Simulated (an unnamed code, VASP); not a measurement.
# TiS2: VASP beside the unnamed code, part 2 of 3

Aim: how closely do two programs agree when they are given the same cell, functional and k mesh? The cell is taken from a series of runs on this material, whose earlier steps may have relaxed, scaled, displaced or heated it; both programs get it as it stands.

VASP 6.6.1 and the unnamed code.

So far: Set-up; the unnamed code: zone-centre phonons, LDA, pair 1.

### 3. VASP: zone-centre phonons, LDA, pair 1

Level of this step: LDA, no spin polarisation; plane waves and PAW (Ti_sv, S) (VASP).

The same cell, functional (in two slightly different forms), mesh and smearing now go to VASP, with its own data sets.

Lines of VASP's logs that name or quote its potential files are left out.

File INCAR:

```
SYSTEM = TiS2
PREC = Accurate
ENCUT = 500
EDIFF = 1E-08
NELM = 120
ISMEAR = 1
SIGMA = 0.2
LREAL = .FALSE.
ALGO = Normal
GGA = CA
NBANDS = 18
LASPH = .TRUE.
LORBIT = 11
LWAVE = .FALSE.
LCHARG = .FALSE.
ISIF = 2
LDIPOL = .TRUE.
IDIPOL = 3
DIPOL = 0.5 0.5 0.339
LVHAR = .TRUE.
IBRION = 8
GGA_COMPAT = .FALSE.
NELMDL = -8
KPAR = 2
```

File POSCAR:

```
TiS2
1.0
    3.3533006683      0.0000000000      0.0000000000
   -1.6766503342      2.9040435652      0.0000000000
    0.0000000000      0.0000000000     29.5040000000
Ti S
1 2
Direct
    0.0000000000      0.0000000000      0.3389370933
    0.3333333333      0.6666666667      0.3864154637
    0.6666666667      0.3333333333      0.2914587229
```

File KPOINTS:

```
Automatic mesh
0
Gamma
15 15 1
0 0 0
```

Potentials, in the order of the species: Ti_sv and S (LDA family, release 64).

The run is started by

```
> mpirun -np 2 vasp_std
```

Numbers of over 12 decimals in the logs are rounded to 6 here.

Log:

```text
[banner, memory and clock lines left out]
running    2 mpi-ranks, on    1 nodes
 distrk:  each k-point on    1 cores,    2 groups
 distr:  one band on    1 cores,    1 groups

 POSCAR found type information on POSCAR TiS
 POSCAR found :  2 types and       3 ions
 LDA part: xc-table for (Slater(with rela. corr.)+CA(PZ))
 , standard interpolation
 POSCAR, INCAR and KPOINTS ok, starting setup
 FFT: planning ... GRIDC
 FFT: planning ... GRID_SOFT
 FFT: planning ... GRID
 WAVECAR not read
 entering main loop
       N       E                     dE             d eps       ncg     rms          rms(c)
DAV:   1     0.176603148891E+03    0.17660E+03   -0.10578E+04  1188   0.976E+02
DAV:   2     0.174083412894E+01   -0.17486E+03   -0.17071E+03  1312   0.246E+02
DAV:   3    -0.241643215389E+02   -0.25905E+02   -0.25694E+02  1624   0.880E+01
DAV:   4    -0.253288465153E+02   -0.11645E+01   -0.11628E+01  1352   0.183E+01
DAV:   5    -0.254094961808E+02   -0.80650E-01   -0.80632E-01  1522   0.376E+00
DAV:   6    -0.254103243457E+02   -0.82816E-03   -0.82813E-03  1398   0.487E-01
DAV:   7    -0.254103594898E+02   -0.35144E-04   -0.35144E-04  1500   0.777E-02
DAV:   8    -0.254103597605E+02   -0.27070E-06   -0.27090E-06  1412   0.842E-03    0.149E+01
DAV:   9    -0.228004154048E+02    0.26099E+01   -0.27577E+01  1268   0.462E+01    0.103E+01
DAV:  10    -0.222420983891E+02    0.55832E+00   -0.16151E+01  1306   0.318E+01    0.617E+00
DAV:  11    -0.219188055499E+02    0.32329E+00   -0.39140E+00  1104   0.167E+01    0.274E+00
DAV:  12    -0.218404595547E+02    0.78346E-01   -0.38865E-01  1142   0.535E+00    0.866E-01
DAV:  13    -0.218351156808E+02    0.53439E-02   -0.23563E-02  1242   0.117E+00    0.539E-01
DAV:  14    -0.218369165910E+02   -0.18009E-02   -0.93103E-03  1136   0.627E-01    0.451E-01
[...]
DAV:  25    -0.218344139924E+02   -0.79921E-05   -0.72381E-07  1188   0.541E-03    0.807E-04
DAV:  26    -0.218344167331E+02   -0.27407E-05   -0.12310E-07  1310   0.167E-03    0.105E-03
DAV:  27    -0.218344185350E+02   -0.18019E-05   -0.61923E-08  1068   0.118E-03    0.702E-04
DAV:  28    -0.218344188909E+02   -0.35589E-06   -0.58360E-09   964   0.463E-04    0.215E-04
DAV:  29    -0.218344190811E+02   -0.19019E-06   -0.43430E-09   764   0.512E-04    0.174E-04
DAV:  30    -0.218344191805E+02   -0.99439E-07   -0.47626E-10   758   0.227E-04    0.817E-05
DAV:  31    -0.218344192050E+02   -0.24484E-07    0.41168E-11   730   0.876E-05    0.638E-05
DAV:  32    -0.218344192140E+02   -0.90340E-08    0.83130E-11   612   0.851E-05
   1 F= -.21834419E+02 E0= -.21835379E+02  d E =0.288002E-02
 Linear response reoptimize wavefunctions to high precision
DAV:   1    -0.218344192166E+02   -0.25702E-08    0.19322E-10   782   0.400E-05
DAV:   2    -0.218344192166E+02   -0.27285E-10    0.23044E-10   648   0.132E-05
 Linear response DOF=           4
 Linear response progress:
  Degree of freedom:   1/  4
       N       E                     dE             d eps       ncg     rms          rms(c)
RMM:   1    -0.688653664467E+00   -0.68865E+00    0.15139E+01  2323   0.126E+02
RMM:   2    -0.663945107545E+00    0.24709E-01   -0.28549E-01  3925   0.441E+00    0.247E-01
RMM:   3    -0.661501836275E+00    0.24433E-02   -0.23728E-02  4610   0.100E+00    0.127E-01
RMM:   4    -0.661518898606E+00   -0.17062E-04   -0.14915E-02  5318   0.493E-01    0.338E-02
RMM:   5    -0.662718591693E+00   -0.11997E-02   -0.14184E-03  5638   0.188E-01    0.160E-02
RMM:   6    -0.663300658992E+00   -0.58207E-03   -0.38042E-04  5618   0.832E-02    0.572E-03
RMM:   7    -0.663426550349E+00   -0.12589E-03   -0.87686E-05  5618   0.424E-02    0.449E-03
RMM:   8    -0.663484474260E+00   -0.57924E-04   -0.37139E-05  5681   0.225E-02    0.919E-04
RMM:   9    -0.663488474605E+00   -0.40003E-05   -0.22452E-05  6087   0.132E-02    0.432E-04
RMM:  10    -0.663496377012E+00   -0.79024E-05   -0.16624E-05  6073   0.788E-03    0.190E-04
RMM:  11    -0.663501586466E+00   -0.52095E-05   -0.12609E-05  6044   0.518E-03    0.119E-04
[...]
RMM:  16    -0.663503505789E+00   -0.80074E-06   -0.55446E-06  5455   0.188E-03    0.737E-05
RMM:  17    -0.663503641573E+00   -0.13578E-06   -0.48496E-06  6082   0.168E-03    0.815E-05
RMM:  18    -0.663503831151E+00   -0.18958E-06   -0.42163E-06  6135   0.151E-03    0.973E-05
RMM:  19    -0.663504088229E+00   -0.25708E-06   -0.35897E-06  5792   0.138E-03    0.103E-04
RMM:  20    -0.663504697905E+00   -0.60968E-06   -0.30930E-06  4835   0.130E-03    0.794E-05
RMM:  21    -0.663504585615E+00    0.11229E-06   -0.27830E-06  5763   0.118E-03    0.827E-05
RMM:  22    -0.663504613451E+00   -0.27836E-07   -0.24850E-06  5023   0.109E-03    0.794E-05
RMM:  23    -0.663504655750E+00   -0.42298E-07   -0.22056E-06  5673   0.101E-03    0.832E-05
 first order change of Fermi-energy   0.16245E-02
 force on displaced ion       1 direction 1 :  -3.305   0.000   0.000
 Linear response progress:
  Degree of freedom:   2/  4
       N       E                     dE             d eps       ncg     rms          rms(c)
RMM:   1    -0.782170239232E+00   -0.78217E+00    0.19491E+01   976   0.127E+02
RMM:   2    -0.800221841745E+00   -0.18052E-01   -0.26057E-01  1676   0.373E+00    0.507E-01
RMM:   3    -0.777563576164E+00    0.22658E-01   -0.71152E-02  1883   0.138E+00    0.398E-01
RMM:   4    -0.770501481758E+00    0.70621E-02   -0.17703E-02  1854   0.607E-01    0.116E-01
RMM:   5    -0.770638362015E+00   -0.13688E-03   -0.34670E-03  2056   0.302E-01    0.797E-02
RMM:   6    -0.770838624303E+00   -0.20026E-03   -0.10084E-03  2238   0.121E-01    0.783E-02
RMM:   7    -0.771144306653E+00   -0.30568E-03   -0.19885E-04  2180   0.576E-02    0.460E-02
RMM:   8    -0.772021518908E+00   -0.87721E-03   -0.16405E-04  1993   0.550E-02    0.355E-02
RMM:   9    -0.771908629518E+00    0.11289E-03   -0.66699E-05  2025   0.320E-02    0.132E-02
RMM:  10    -0.771955856003E+00   -0.47226E-04   -0.47616E-05  2049   0.255E-02    0.890E-03
RMM:  11    -0.772045375228E+00   -0.89519E-04   -0.21781E-05  2134   0.159E-02    0.915E-03
RMM:  12    -0.772097924379E+00   -0.52549E-04   -0.16081E-05  2212   0.987E-03    0.507E-03
RMM:  13    -0.772255814774E+00   -0.15789E-03   -0.17525E-05  1990   0.120E-02    0.285E-03
RMM:  14    -0.772245095633E+00    0.10719E-04   -0.14249E-05  2095   0.645E-03    0.877E-04
[...]
RMM:  35    -0.772206931811E+00    0.31729E-08   -0.37599E-06  2048   0.254E-04    0.443E-05
RMM:  36    -0.772206933206E+00   -0.13950E-08   -0.33623E-06  1824   0.231E-04    0.548E-05
RMM:  37    -0.772206933069E+00    0.13763E-09   -0.28259E-06  1925   0.210E-04    0.653E-05
RMM:  38    -0.772206934081E+00   -0.10129E-08   -0.24820E-06  1683   0.192E-04    0.729E-05
RMM:  39    -0.772206934048E+00    0.33124E-10   -0.21081E-06  1758   0.177E-04    0.802E-05
RMM:  40    -0.772206936547E+00   -0.24987E-08   -0.18567E-06  1655   0.162E-04    0.855E-05
RMM:  41    -0.772206937158E+00   -0.61065E-09   -0.15770E-06  1657   0.150E-04    0.901E-05
RMM:  42    -0.772206936245E+00    0.91273E-09   -0.14623E-06  2185   0.139E-04    0.889E-05
 first order change of Fermi-energy   0.17754E+00
 force on displaced ion       1 direction 3 :  -0.000   0.000 -36.247
 Linear response progress:
  Degree of freedom:   3/  4
       N       E                     dE             d eps       ncg     rms          rms(c)
RMM:   1    -0.113453262172E+00   -0.11345E+00   -0.17230E-01 10020   0.200E+00
RMM:   2    -0.962276536701E-01    0.17226E-01   -0.11788E-02  7946   0.653E-01    0.115E-01
RMM:   3    -0.967664535080E-01   -0.53880E-03   -0.13645E-03  8761   0.212E-01    0.531E-02
[... 5 lines left out ...]
RMM:   9    -0.973192467541E-01   -0.94301E-06   -0.52613E-06 10770   0.299E-03    0.245E-04
RMM:  10    -0.973189974161E-01    0.24934E-06    0.26945E-06 10782   0.157E-03    0.118E-04
RMM:  11    -0.973191452913E-01   -0.14788E-06   -0.32542E-06 10909   0.873E-04    0.108E-04
RMM:  12    -0.973187476931E-01    0.39760E-06    0.41717E-07 10913   0.475E-04    0.456E-05
RMM:  13    -0.973187792814E-01   -0.31588E-07   -0.12922E-06 10759   0.282E-04    0.271E-05
RMM:  14    -0.973187939106E-01   -0.14629E-07    0.70386E-08 11072   0.161E-04    0.925E-06
RMM:  15    -0.973188352047E-01   -0.41294E-07   -0.30529E-07 10878   0.965E-05    0.375E-06
RMM:  16    -0.973188518183E-01   -0.16614E-07    0.49864E-08 11094   0.585E-05    0.109E-06
RMM:  17    -0.973188570891E-01   -0.52709E-08   -0.84824E-08 10688   0.376E-05    0.192E-06
 first order change of Fermi-energy   0.38793E-03
 force on displaced ion       2 direction 1 :  -4.386   0.001   0.002
 Linear response progress:
  Degree of freedom:   4/  4
       N       E                     dE             d eps       ncg     rms          rms(c)
RMM:   1    -0.195618575193E+00   -0.19562E+00   -0.34991E-01  2114   0.298E+00
RMM:   2    -0.144166049770E+00    0.51453E-01   -0.30623E-02  1994   0.832E-01    0.293E-01
RMM:   3    -0.141086180542E+00    0.30799E-02   -0.13424E-02  2011   0.500E-01    0.205E-01
RMM:   4    -0.139911656912E+00    0.11745E-02   -0.18883E-03  1845   0.291E-01    0.730E-02
RMM:   5    -0.140107434378E+00   -0.19578E-03   -0.68549E-04  1979   0.170E-01    0.728E-02
RMM:   6    -0.140210961973E+00   -0.10353E-03   -0.33892E-04  2082   0.109E-01    0.360E-02
RMM:   7    -0.140375492971E+00   -0.16453E-03   -0.12318E-04  2338   0.573E-02    0.142E-02
RMM:   8    -0.140463186909E+00   -0.87694E-04   -0.32976E-05  2343   0.286E-02    0.466E-03
RMM:   9    -0.140515550097E+00   -0.52363E-04   -0.19979E-05  2391   0.142E-02    0.292E-03
RMM:  10    -0.140555257113E+00   -0.39707E-04   -0.15673E-05  2286   0.738E-03    0.165E-03
RMM:  11    -0.140583223390E+00   -0.27966E-04   -0.15648E-05  2250   0.449E-03    0.553E-04
RMM:  12    -0.140607593122E+00   -0.24370E-04   -0.89243E-06  2251   0.307E-03    0.445E-04
RMM:  13    -0.140610969049E+00   -0.33759E-05   -0.68499E-06  2347   0.187E-03    0.244E-04
RMM:  14    -0.140613983072E+00   -0.30140E-05   -0.52902E-06  2381   0.105E-03    0.147E-04
[...]
RMM:  23    -0.140607694245E+00    0.11477E-07   -0.14915E-07  2403   0.244E-05    0.682E-06
RMM:  24    -0.140607746448E+00   -0.52203E-07   -0.49734E-08  2271   0.222E-05    0.140E-06
RMM:  25    -0.140607758169E+00   -0.11721E-07   -0.78628E-08  2369   0.160E-05    0.676E-07
RMM:  26    -0.140607821710E+00   -0.63541E-07    0.74605E-09  2222   0.158E-05    0.137E-06
RMM:  27    -0.140607832462E+00   -0.10752E-07   -0.10390E-07  2261   0.136E-05    0.559E-07
RMM:  28    -0.140607857912E+00   -0.25450E-07    0.70061E-08  2179   0.132E-05    0.149E-07
RMM:  29    -0.140607869847E+00   -0.11935E-07   -0.77430E-08  2098   0.131E-05    0.721E-07
RMM:  30    -0.140607872561E+00   -0.27142E-08    0.88208E-08  1855   0.127E-05    0.363E-07
 first order change of Fermi-energy  -0.61154E+00
 force on displaced ion       2 direction 3 :  -0.000   0.000  -4.759
 Linear response finished
```

Parts of OUTCAR (step 3):

```text
ion  position               nearest neighbor table
   1  0.000  0.000  0.339-   3 2.39   2 2.39   3 2.39   2 2.39   3 2.39   2 2.39
   2  0.333  0.667  0.386-   1 2.39   1 2.39   1 2.39
   3  0.667  0.333  0.291-   1 2.39   1 2.39   1 2.39

  LATTYP: Found a hexagonal cell.
 ALAT       =     3.3533006683
 C/A-ratio  =     8.7984952494

 Subroutine GETGRP returns: Found 12 space group operations
 (whereof  6 operations were pure point group operations)

The static configuration has the point symmetry C_3v.
 The point group associated with its full space group is D_3d.

 Found     27 irreducible k-points:

   k-points           NKPTS =     27   k-points in BZ     NKDIM =     27   number of bands    NBANDS=     18

   dimension x,y,z NGX =    24 NGY =   24 NGZ =  216
   dimension x,y,z NGXF=    48 NGYF=   48 NGZF=  432

   ENCUT  =  500.0 eV  36.75 Ry    6.06 a.u.   6.11  6.11 53.79*2*pi/ulx,y,z

   NELECT =      24.0000    total number of electrons

 k-points in reciprocal lattice and weights: Automatic mesh
   0.00000000  0.00000000  0.00000000       0.004
   0.06666667  0.00000000  0.00000000       0.027
   0.13333333  0.00000000  0.00000000       0.027
   0.20000000 -0.00000000  0.00000000       0.027
   0.26666667  0.00000000  0.00000000       0.027
   0.33333333  0.00000000  0.00000000       0.027
   0.40000000  0.00000000  0.00000000       0.027
   0.46666667  0.00000000  0.00000000       0.027
   0.06666667  0.06666667  0.00000000       0.027
[...]
0.33333333  0.26666667  0.00000000       0.053
   0.33333333  0.33333333  0.00000000       0.009

 dipolmoment           0.000000      0.000000      0.000000 electrons x Angstroem

 average (electrostatic) potential at core
       1 -85.2116       2 -95.2643       3 -95.2643

  Total       -0.5806948     -0.5806948      0.0183863      0.0000000      0.0000000     -0.0000000
  in kB       -3.2381876     -3.2381876      0.1025292      0.0000000      0.0000000     -0.0000000
  external PRESSURE =      -2.1246153 kB  Pullay stress =       0.0000000 kB

  energy-cutoff  :      500.00
  volume of cell :      287.31
      direct lattice vectors                 reciprocal lattice vectors
     3.353300668  0.000000000  0.000000000     0.298213641  0.172173726  0.000000000
    -1.676650334  2.904043565  0.000000000     0.000000000  0.344347451  0.000000000
     0.000000000  0.000000000 29.504000000     0.000000000  0.000000000  0.033893709

 POSITION                                       TOTAL-FORCE (eV/Angst)
 -----------------------------------------------------------------------------------
      0.00000      0.00000     10.00000        -0.000000      0.000000     -0.000000
     -0.00000      1.93603     11.40080        -0.000000     -0.000000      0.016152
      1.67665      0.96801      8.59920         0.000000      0.000000     -0.016152
 -----------------------------------------------------------------------------------
    total drift:                               -0.000000      0.000000      0.000024

 Eigenvectors and eigenvalues of the dynamical matrix
 ----------------------------------------------------

   1 f  =   14.259828 THz    89.597139 2PiTHz  475.656650 cm-1    58.973882 meV
             X         Y         Z           dx          dy          dz
      0.000000  0.000000 10.000000     0.000000    0.000000    0.962310
     -0.000000  1.936029 11.400802     0.000000    0.000000   -0.192302
      1.676650  0.968015  8.599198    -0.000000   -0.000000   -0.192302

   2 f  =    9.931555 THz    62.401800 2PiTHz  331.281013 cm-1    41.073592 meV
             X         Y         Z           dx          dy          dz
      0.000000  0.000000 10.000000     0.000000   -0.000000    0.000000
     -0.000000  1.936029 11.400802     0.000000   -0.000000   -0.707107
      1.676650  0.968015  8.599198    -0.000000    0.000000    0.707107

   3 f  =    7.385494 THz    46.404428 2PiTHz  246.353566 cm-1    30.543936 meV
             X         Y         Z           dx          dy          dz
      0.000000  0.000000 10.000000     0.000000   -0.000000   -0.000000
     -0.000000  1.936029 11.400802     0.676851   -0.204627    0.000000
      1.676650  0.968015  8.599198    -0.676851    0.204627   -0.000000

   4 f  =    7.385494 THz    46.404428 2PiTHz  246.353566 cm-1    30.543936 meV
             X         Y         Z           dx          dy          dz
      0.000000  0.000000 10.000000     0.000000    0.000000   -0.000000
     -0.000000  1.936029 11.400802     0.204627    0.676851    0.000000
      1.676650  0.968015  8.599198    -0.204627   -0.676851    0.000000

   5 f  =    5.402490 THz    33.944848 2PiTHz  180.207683 cm-1    22.342895 meV
             X         Y         Z           dx          dy          dz
      0.000000  0.000000 10.000000     0.727768   -0.220018   -0.000000
     -0.000000  1.936029 11.400802    -0.439665    0.132919   -0.000000
      1.676650  0.968015  8.599198    -0.439665    0.132919   -0.000000

   6 f  =    5.402490 THz    33.944848 2PiTHz  180.207683 cm-1    22.342895 meV
             X         Y         Z           dx          dy          dz
      0.000000  0.000000 10.000000    -0.220018   -0.727768   -0.000000
     -0.000000  1.936029 11.400802     0.132919    0.439665   -0.000000
      1.676650  0.968015  8.599198     0.132919    0.439665   -0.000000

   7 f/i=    0.030104 THz     0.189152 2PiTHz    1.004178 cm-1     0.124502 meV
             X         Y         Z           dx          dy          dz
      0.000000  0.000000 10.000000    -0.039911   -0.648346   -0.000000
     -0.000000  1.936029 11.400802    -0.033032   -0.536597    0.000000
      1.676650  0.968015  8.599198    -0.033032   -0.536597    0.000000

   8 f/i=    0.030104 THz     0.189152 2PiTHz    1.004178 cm-1     0.124502 meV
             X         Y         Z           dx          dy          dz
      0.000000  0.000000 10.000000     0.648346   -0.039911    0.000000
     -0.000000  1.936029 11.400802     0.536597   -0.033032    0.000000
      1.676650  0.968015  8.599198     0.536597   -0.033032    0.000000

   9 f/i=    6.664022 THz    41.871284 2PiTHz  222.287841 cm-1    27.560167 meV
             X         Y         Z           dx          dy          dz
      0.000000  0.000000 10.000000     0.000000   -0.000000   -0.271956
     -0.000000  1.936029 11.400802     0.000000   -0.000000   -0.680456
      1.676650  0.968015  8.599198     0.000000   -0.000000   -0.680456

 ELASTIC MODULI CONTR FROM IONIC RELAXATION (kBar)
 Direction    XX          YY          ZZ          XY          YZ          ZX
 --------------------------------------------------------------------------------
 XX        -100.2971    -74.4306   -162.9932      0.0000     46.8823     -0.0000
 YY         -74.4306   -100.2971   -162.9932      0.0000    -46.8823      0.0000
 ZZ        -162.9932   -162.9932   -304.0934      0.0000     -0.0000      0.0000
 XY           0.0000      0.0000      0.0000    -12.9333      0.0000     40.9150
 YZ          46.8823    -46.8823     -0.0000      0.0000   -169.9451      0.0000
 ZX          -0.0000      0.0000      0.0000     40.9150      0.0000   -129.4360
 --------------------------------------------------------------------------------

 vacuum level on the upper side and lower side of the slab         2.231         2.231
```

This run has no spin polarisation, so a moment on Ti, if there is one, isn't seen. Energies printed during the response cycles are not total energies of the cell.

### 4. Comparison

Known differences besides the potentials themselves: the two LDA forms differ slightly; the unnamed code cuts the interaction across the vacuum, VASP repeats the sheet with a dipole correction (LDIPOL); the cutoff is 420 eV in the unnamed code and 500 eV in VASP; VASP's log shows a relativistic correction to its local exchange, the unnamed code's none. Total energies have different zeros and are not compared.

The two programs side by side:

```csv
quantity,unnamed code,VASP,difference
frequency 1 of the sorted lists (cm⁻¹),0.0,-222.3,+222.3
```

That frequency is where the two lists differ most. Here are all the zone-centre modes by rising frequency (cm⁻¹; imaginary ones negative). Three are rigid translations and should lie at zero:

| program | modes |
| --- | --- |
| unnamed code | 0.0, 0.0, 0.0, 178.7, 178.7, 246.3, 246.3, 331.7, 380.6 |
| VASP | -222.3, -1.0, -1.0, 180.2, 180.2, 246.4, 246.4, 331.3, 475.7 |

Not compared: the zone-centre modes one by one (VASP has an acoustic mode far from zero). Where the cell holds vacuum, a pressure given here is an average over it and none of the material.

### Correction: the dipole correction in a response run

The input of VASP's phonon run in step 3 combines linear response (IBRION = 8) with the dipole correction (LDIPOL). VASP doesn't warn of that, but in this version the combination can spoil the modes that move atoms along the normal. The modes show it: a free slab can be moved in any direction at no cost, so three of them must be zero, yet only two lie within 10 cm⁻¹ of zero.

The rerun leaves the dipole correction out. Changes to INCAR:

```diff
-LDIPOL = .TRUE.
-IDIPOL = 3
-DIPOL = 0.5 0.5 0.339
-LVHAR = .TRUE.
-KPAR = 2
+KPAR = 8
```

KPAR shares the k points among the ranks. The runs side by side:

| run | LDIPOL |
| --- | --- |
| first run | on |
| rerun | off |
| finite displacements | on |

The modes in cm⁻¹, with imaginary ones negative and each column sorted, so that a row need not be the same vibration throughout:

| no. | first run | rerun | finite displacements | unnamed code, unchanged |
| --- | --- | --- | --- | --- |
| 1 | -222.3 | -0.9 | -0.1 | 0.0 |
| 2 | -1.0 | -0.9 | -0.1 | 0.0 |
| 3 | -1.0 | -0.1 | 0.0 | 0.0 |
| 4 | 180.2 | 180.0 | 179.5 | 178.7 |
| 5 | 180.2 | 180.0 | 179.5 | 178.7 |
| 6 | 246.4 | 246.4 | 246.3 | 246.3 |
| 7 | 246.4 | 246.4 | 246.3 | 246.3 |
| 8 | 331.3 | 331.1 | 331.2 | 331.7 |
| 9 | 475.7 | 381.0 | 381.6 | 380.6 |

Finite displacements (IBRION = 6) are an independent check, and do work with the dipole correction. Row by row, the rerun and that check differ by at most 0.8 cm⁻¹. The first run was on 2 MPI ranks of Intel Xeon Platinum 8488C (Sapphire Rapids), shared host. The new runs used another build of VASP 6.6.1, on 8 MPI ranks of AMD EPYC (Zen 3) in a virtual machine, shared host.

Row by row, the first run and the rerun differ most at no. 1 (-222.3 against -0.9 cm⁻¹) and no. 9 (475.7 against 381.0 cm⁻¹). Row by row, the rerun and the unnamed code differ by at most 1.4 cm⁻¹. These values supersede the first ones. Other numbers and conclusions above still rest on the first settings, and may be off too.

(Continued in part 3 of 3.)

[Lines on the potential files, build, host, timing and source positions are cut from VASP's logs without a mark.]

[Logs are printed without paths, hosts, clocks, repeated set-up lines and the standing remarks that a program may print on its own settings, such as how far it seeks lower states.]

[Hosts, paths, dates, database ids (printed as entryN), source tags and the programs' standing remarks are cut or masked in the printed files.]

[VASP runs that did not converge can be left out without a line of their own.]
